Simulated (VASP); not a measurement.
# MgCdO (P-6m2) in VASP: a series of runs, part 3 of 3

VASP 6.6.1.

## 6. Relaxation of cell and atoms, PBE

This run uses another cell than the first one, of 17.22 Å³/atom, 1.128 times its volume.

INCAR

```
SYSTEM = MgCdO
  PREC = Accurate
  ENCUT = 600
  EDIFF = 1E-6
  ISMEAR = 0
  SIGMA = 0.1
  LREAL = .FALSE.
  LASPH = .TRUE.
  NELM = 80
  ALGO = Normal
  ISIF = 3
  LWAVE = .FALSE.
  LCHARG = .FALSE.
  GGA = PE
  IBRION = 2
  NSW = 100
  EDIFFG = -0.01
```

KPOINTS

```
Automatic mesh
0
G
  12 12 12
  0 0 0
```

POSCAR

```
MgCdO
1.0
    3.9124195102      0.0000000000      0.0000000000
   -1.9562097551      3.3882546861      0.0000000000
    0.0000000000      0.0000000000      3.8960932519
Mg Cd O
1 1 1
Direct
    0.0000000000      0.0000000000      0.5000000000
    0.3333333333      0.6666666667      0.0000000000
    0.6666666667      0.3333333333      0.0000000000
```

Potentials or basis: VASP PAW PBE potentials, release 64 (Mg, Cd, O).

Run with:

```sh
$ cat potpaw_PBE.64/Mg/POTCAR potpaw_PBE.64/Cd/POTCAR potpaw_PBE.64/O/POTCAR > POTCAR
$ mpirun -np 1 vasp_std > vasp.out
```

OUTCAR:

```text
SYSTEM = MgCdO
   PREC = Accurate
   ENCUT = 600
   EDIFF = 1E-6
   ISMEAR = 0
   LREAL = .FALSE.
   LASPH = .TRUE.
   NELM = 80
   ISIF = 3
   GGA = PE
   IBRION = 2
   NSW = 100
   EDIFFG = -0.01

 ion  position               nearest neighbor table
   1  0.000  0.000  0.500-   2 2.98   2 2.98   2 2.98   2 2.98   2 2.98   2 2.98
   2  0.333  0.667  0.000-   3 2.26   3 2.26   3 2.26   1 2.98   1 2.98   1 2.98   1 2.98   1 2.98
                             1 2.98
   3  0.667  0.333  0.000-   2 2.26   2 2.26   2 2.26

  LATTYP: Found a hexagonal cell.
 ALAT       =     3.9124195102
 C/A-ratio  =     0.9958270686

  Lattice vectors:

 A1 = (   3.9124195102,   0.0000000000,   0.0000000000)
 A2 = (  -1.9562097551,   3.3882546861,   0.0000000000)
 A3 = (   0.0000000000,   0.0000000000,   3.8960932519)

Analysis of symmetry for initial positions (statically):
=====================================================================
 Subroutine PRICEL returns:
 Original cell was already a primitive cell.

 Routine SETGRP: Setting up the symmetry group for a
 hexagonal supercell.

 Subroutine GETGRP returns: Found 12 space group operations
 (whereof 12 operations were pure point group operations)
 out of a pool of 24 trial point group operations.

The static configuration has the point symmetry D_3h.

Analysis of symmetry for dynamics (positions and initial velocities):
=====================================================================
 Subroutine PRICEL returns:
 Original cell was already a primitive cell.

 Routine SETGRP: Setting up the symmetry group for a
 hexagonal supercell.

 Subroutine GETGRP returns: Found 12 space group operations
 (whereof 12 operations were pure point group operations)
 out of a pool of 24 trial point group operations.

The dynamic configuration has the point symmetry D_3h.

 Subroutine INISYM returns: Found 12 space group operations
 (whereof 12 operations are pure point group operations),
 and found     1 'primitive' translations

----------------------------------------------------------------------------------------

                                     Primitive cell

  volume of cell :      51.6477

  direct lattice vectors                    reciprocal lattice vectors
     3.912419510  0.000000000  0.000000000     0.255596313  0.147568600  0.000000000
    -1.956209755  3.388254686  0.000000000     0.000000000  0.295137200  0.000000000
     0.000000000  0.000000000  3.896093252     0.000000000  0.000000000  0.256667368

  length of vectors
     3.912419510  3.912419510  3.896093252     0.295137200  0.295137200  0.256667368

  position of ions in fractional coordinates (direct lattice)
     0.000000000  0.000000000  0.500000000
     0.333333333  0.666666667  0.000000000
     0.666666667  0.333333333  0.000000000

  ion indices of the primitive-cell ions
   primitive index   ion index
                 1           1
                 2           2
                 3           3

----------------------------------------------------------------------------------------

 KPOINTS: Automatic mesh

Automatic generation of k-mesh.
 Grid dimensions read from file:
[... 53 lines left out ...]
   NGX,Y,Z   is equivalent  to a cutoff of  13.60, 13.60, 13.65 a.u.
   NGXF,Y,Z  is equivalent  to a cutoff of  27.19, 27.19, 27.31 a.u.
 SYSTEM =  MgCdO
   PREC   = accura    normal or accurate (medium, high low for compatibility)
   ISTART =      0    job   : 0-new  1-cont  2-samecut
   ICHARG =      2    charge: 1-file 2-atom 10-const
   ISPIN  =      1    spin polarized calculation?
   LNONCOLLINEAR =      F non collinear calculations
   LSORBIT =      F    spin-orbit coupling
   LASPH  =      T    aspherical Exc in radial PAW
   ENCUT  =  600.0 eV  44.10 Ry    6.64 a.u.   7.81  7.81  7.78*2*pi/ulx,y,z
   NELM   =     80;   NELMIN=  2; NELMDL= -5     # of ELM steps
   EDIFF  = 0.1E-05   stopping-criterion for ELM
   LREAL  =      F    real-space projection
   EDIFFG = -.1E-01   stopping-criterion for IOM
   NSW    =    100    number of steps for IOM
   IBRION =      2    ionic relax: 0-MD 1-quasi-New 2-CG
   NFREE  =      1    steps in history (QN), initial steepest desc. (CG)
   ISIF   =      3    stress and relaxation
   ISYM   =      2    0-nonsym 1-usesym 2-fastsym
   POTIM  = 0.5000    time-step for ionic-motion
   TEBEG  =    0.0;   TEEND  =   0.0 temperature during run
   PSTRESS=    0.0 pullay stress
   NELECT =      20.0000    total number of electrons
   NUPDOWN=      -1.0000    fix difference up-down
   EMIN   =  10.00;   EMAX   =-10.00  energy-range for DOS
   EFERMI =   0.00;   METHOD = LEGACY
   ISMEAR =     0;   SIGMA  =   0.10  broadening in eV -4-tet -1-fermi 0-gaus
   EFERMI_NEDOS =   21; number of points for ismear=-14 and -15
   IALGO  =     38    algorithm
   IMIX   =      4    mixing-type and parameters
     AMIX     =   0.40;   BMIX     =  1.00
     AMIX_MAG =   1.60;   BMIX_MAG =  1.00
  volume/ion in A,a.u.               =      17.22       116.18
  Fermi-wavevector in a.u.,A,eV,Ry     =   1.193259  2.254932 19.372873  1.423866
  Thomas-Fermi vector in A             =   2.329277
   LORBIT       =      0    0 simple, 1 ext, 2 COOP (PROOUT), +10 PAW based schemes
   GGA     = PE    functional components
   LHFCALC =     F    Hartree Fock is set to
   AEXX    =    0.0000 exact exchange contribution
   IVDW    =     0    specifies the selected vdW correction
   LEPSILON=     F    determine dielectric tensor
   LRPA    =     F    only Hartree local field effects (RPA)
 conjugate gradient relaxation of ions
 non-spin polarized calculation
 Gauss-broadening in eV      SIGMA  =   0.10
  energy-cutoff  :      600.00
  volume of cell :       51.65
 maximum number of plane-waves:      1746
 NGX is ok and might be reduce to    32
   NGX = 15   NGY = 15   NGZ = 15

--------------------------------------- Ionic step        1  -------------------------------------------

 number of electron      19.9999997 magnetization

 Free energy of the ion-electron system (eV)
  ---------------------------------------------------
  ext. energy  EPLUGINS =         0.00000000
  ---------------------------------------------------
  free energy    TOTEN  =        -8.41313698 eV

  energy without entropy =       -8.40973347  energy(sigma->0) =       -8.41143523

------------------------ aborting loop because EDIFF is reached ----------------------------------------

  FORCE on cell =-STRESS in cart. coord.  units (eV):
  Direction    XX          YY          ZZ          XY          YZ          ZX
  --------------------------------------------------------------------------------------
  -------------------------------------------------------------------------------------
  Total        0.2113105      0.2113105      0.0732283      0.0000000     -0.0000000      0.0000000
  in kB        6.5551237      6.5551237      2.2716369      0.0000000     -0.0000000      0.0000000
  external PRESSURE =       5.1272948 kB  Pullay stress =       0.0000000 kB
[... 61 lines left out ...]
--------------------------------------- Ionic step        3  -------------------------------------------

 number of electron      19.9999997 magnetization

 Free energy of the ion-electron system (eV)
  ---------------------------------------------------
  ext. energy  EPLUGINS =         0.00000000
  ---------------------------------------------------
  free energy    TOTEN  =        -8.41371989 eV

  energy without entropy =       -8.41023891  energy(sigma->0) =       -8.41197940

 E-fermi :   2.9693     XC(G=0):  -9.9115

 val. band max:        2.9598561715   @ k =   0.5000   0.0000   0.2500
 cond. band min:       2.9753031911   @ k =   0.0000   0.0000   0.4167
 fundamental gap:      0.0154470196
 Fermi energy:         2.9692668837

 k-point     1 :       0.0000    0.0000    0.0000
  band No.  band energies     occupation
      1     -15.2453      2.00000
      2      -6.2915      2.00000
      3      -6.2915      2.00000
      4      -5.9015      2.00000
      5      -5.7369      2.00000
      6      -5.7369      2.00000
      7      -2.0792      2.00000
      8      -0.3518      2.00000
      9       0.3316      2.00000
     10       0.3316      2.00000
     11       7.5226      0.00000
     12       7.5755      0.00000
     13       7.7917      0.00000
     14       7.7917      0.00000
[... 377 lines left out ...]
      1     -15.1056      2.00000
      2      -6.1394      2.00000
      3      -5.9434      2.00000
      4      -5.8999      2.00000
      5      -5.7650      2.00000
      6      -5.7464      2.00000
      7      -2.8813      2.00000
      8      -0.6089      2.00000
      9       0.0201      2.00000
     10       1.2445      2.00000
     11       4.4029      0.00000
     12       7.0575      0.00000
     13       7.9328      0.00000
     14       8.3488      0.00000

 [... further k-points ...]
[... 5 lines left out ...]
  --------------------------------------------------------------------------------------
  -------------------------------------------------------------------------------------
  Total        0.0085670      0.0085670     -0.0251030     -0.0000000      0.0000000      0.0000000
  in kB        0.2640903      0.2640903     -0.7738363     -0.0000000      0.0000000      0.0000000
  external PRESSURE =      -0.0818853 kB  Pullay stress =       0.0000000 kB
[... 18 lines left out ...]
  FREE ENERGIE OF THE ION-ELECTRON SYSTEM (eV)
  ---------------------------------------------------
  free  energy   TOTEN  =        -8.4137198938 eV

  energy  without entropy=       -8.4102389110  energy(sigma->0) =       -8.41197940

 reached required accuracy - stopping structural energy minimisation
```

OSZICAR:

```text
N       E                     dE             d eps       ncg     rms          rms(c)
DAV:   1     0.131507850408E+03    0.13151E+03   -0.10983E+04  3732   0.147E+03
DAV:   2    -0.351068706371E+01   -0.13502E+03   -0.12882E+03  4396   0.326E+02
DAV:   3    -0.107827937441E+02   -0.72721E+01   -0.72350E+01  4150   0.784E+01
[... 22 lines left out ...]
DAV:   2    -0.841379709741E+01    0.50953E-03   -0.26437E-03  3856   0.570E-01    0.667E-02
DAV:   3    -0.841373194364E+01    0.65154E-04   -0.37011E-04  4986   0.190E-01    0.595E-02
DAV:   4    -0.841372162004E+01    0.10324E-04   -0.31966E-05  3748   0.490E-02    0.373E-02
DAV:   5    -0.841371992821E+01    0.16918E-05   -0.94407E-06  3886   0.239E-02    0.429E-03
DAV:   6    -0.841371989379E+01    0.34417E-07   -0.57082E-07  1898   0.721E-03
   3 F= -.84137199E+01 E0= -.84119794E+01  d E =-.582913E-03
```

CONTCAR:

```text
MgCdO
   1.00000000000000
     3.9229347961589607   -0.0000000000000000    0.0000000000000000
    -1.9614673980794803    3.3973611908685575    0.0000000000000000
     0.0000000000000000   -0.0000000000000000    3.8997220519372506
  Mg              Cd              O
     1     1     1
Direct
     0.0000000000000000    0.0000000000000000    0.5000000000000000
     0.3333333332999970    0.6666666667000030    0.0000000000000000
     0.6666666667000030    0.3333333332999970    0.0000000000000000

  0.00000000E+00  0.00000000E+00  0.00000000E+00
  0.00000000E+00  0.00000000E+00  0.00000000E+00
  0.00000000E+00  0.00000000E+00  0.00000000E+00
```

Run time: 3.7 min. Hardware: 1 thread of AMD EPYC 7R13, shared host; peak memory 0.27 GiB.

Results:

| Item | Value |
| --- | --- |
| Free energy | -8.4137 eV |
| Relaxed volume | 17.32 Å³/atom |
| Relaxed cell | a = 3.923 Å, b = 3.923 Å, c = 3.900 Å, α = 90.00°, β = 90.00°, γ = 120.00° |
| Space group after relaxing (to 0.05 Å) | P-6m2 (No. 187) |
| Energy gained by relaxing | 0.2 meV/atom |
| Ionic steps | 3 |
| Pressure after relaxing | 0.0 GPa |
| Band gap on the k mesh | zero (band 10 reaches 3.64 eV, above the bottom of band 11 at 2.47 eV) |

Step by step:
| step | energy change (eV) | largest force (eV/Å) | pressure (GPa) | volume (Å³) |
| --- | --- | --- | --- | --- |
| 1 | 0.0000 | 0.0000 | 0.51 | 51.65 |
| 2 | -0.0005 | 0.0000 | -0.14 | 52.06 |
| 3 | -0.0006 | 0.0000 | -0.01 | 51.97 |

Final structure:
```yaml
crystal:
  lattice:
    - [3.92293, 0.00000, 0.00000]
    - [-1.96147, 3.39736, 0.00000]
    - [0.00000, 0.00000, 3.89972]
  atoms:
    - { symbol: Mg, position: [0.00000, 0.00000, 0.50000] }
    - { symbol: Cd, position: [0.33333, 0.66667, 0.00000] }
    - { symbol: O, position: [0.66667, 0.33333, 0.00000] }
```

Levels at points of the mesh, in eV from the Fermi level:
| k point | band 8 | band 9 | band 10 | band 11 | band 12 | band 13 |
| --- | --- | --- | --- | --- | --- | --- |
| (0.00, 0.00, 0.00) | -3.32 | -2.64 | -2.64 | 4.55 | 4.61 | 4.82 |
| (0.50, 0.00, 0.00) | -3.90 | -2.64 | -1.26 | 0.60 | 4.85 | 4.91 |
| (0.00, 0.00, 0.50) | -2.55 | -2.55 | -2.41 | -0.23 | 7.04 | 7.04 |
| (0.50, 0.00, 0.50) | -3.72 | -3.61 | -1.25 | 1.42 | 2.15 | 2.83 |

## 7. Overview

```tsv
task	potentials or basis	cell	k mesh	cutoff (eV)	second run	gap on the mesh (eV)	pressure (GPa)	relaxed volume (Å³/atom)
relaxation of cell and atoms	VASP PAW PBE potentials, release 64 (Mg, Cd, O)	relaxed from a = 3.779, b = 3.779, c = 3.700 Å, angles 90.0, 90.0, 120.0°, 3 atoms	6 × 6 × 6	600	-	none	0.1	17.03
single point	VASP PAW PBE potentials, release 64 (Mg, Cd, O)	a = 3.884, b = 3.884, c = 4.031 Å, angles 90.0, 90.0, 120.0°, 3 atoms	12 × 12 × 12	520	-	none	0.5	-
single point	VASP PAW PBE potentials, release 64 (Mg_sv, Cd_sv_GW, O)	a = 3.912, b = 3.912, c = 3.896 Å, angles 90.0, 90.0, 120.0°, 3 atoms	6 × 6 × 6	600	valence_matched	none	-0.4	-
single point	VASP PAW PBE potentials, release 64 (Mg_sv, Cd_sv_GW, O)	a = 3.779, b = 3.779, c = 3.700 Å, angles 90.0, 90.0, 120.0°, 3 atoms	6 × 6 × 6	600	valence_matched	none	10.1	-
relaxation of cell and atoms	VASP PAW PBE potentials, release 64 (Mg, Cd, O)	relaxed from a = 3.912, b = 3.912, c = 3.896 Å, angles 90.0, 90.0, 120.0°, 3 atoms	12 × 12 × 12	600	-	none	0.0	17.32
```

Alike in all rows: level PBE; no spin polarisation; smearing gaussian 0.1 eV.

Caveats: the cutoff is under 1.25 times the usual one of these potentials, so pressure, stress and relaxed cells hold a basis-set (Pulay) error (some runs).

Absolute energies hang on the potentials; compare differences alone.

The «fundamental gap» in VASP's log is the distance between the sampled levels on either side of the Fermi energy, which even a metal has on a finite mesh.

Refining the calculation:

A setting needs another look in some of the VASP runs behind these results. With these potentials the plane-wave cutoff is too low for an accurate stress. An incomplete basis shows most in the stress, where it acts as a false pressure (Pulay stress), and so also in a relaxed cell. The usual choice for stresses is about 1.3 times the largest ENMAX.

Each run in the table below was done again with the change shown and all else as before. No other runs are compared here.

| run | change | quantity | first run | second run |
| --- | --- | --- | --- | --- |
| MgCdO, PBE, 6×6×6 mesh, Mg_sv Cd_sv_GW, input cell of 15.26 Å³ per atom; its input isn't in this part, but step 7 uses its results | ENCUT 600 → 650 | pressure (GPa) | 10.12 | 10.26 |
| MgCdO, PBE, 6×6×6 mesh, Mg_sv Cd_sv_GW, input cell of 17.22 Å³ per atom; its input isn't in this part, but step 7 uses its results | ENCUT 600 → 650 | pressure (GPa) | -0.36 | -0.22 |

The changes in the table are small in absolute terms, which could only be known by checking.

All runs used VASP 6.6.1, the later ones in a build with local bug fixes that don't change this comparison. The second runs took 37 s to 38 s each on one core of an Intel Xeon, on a shared host.
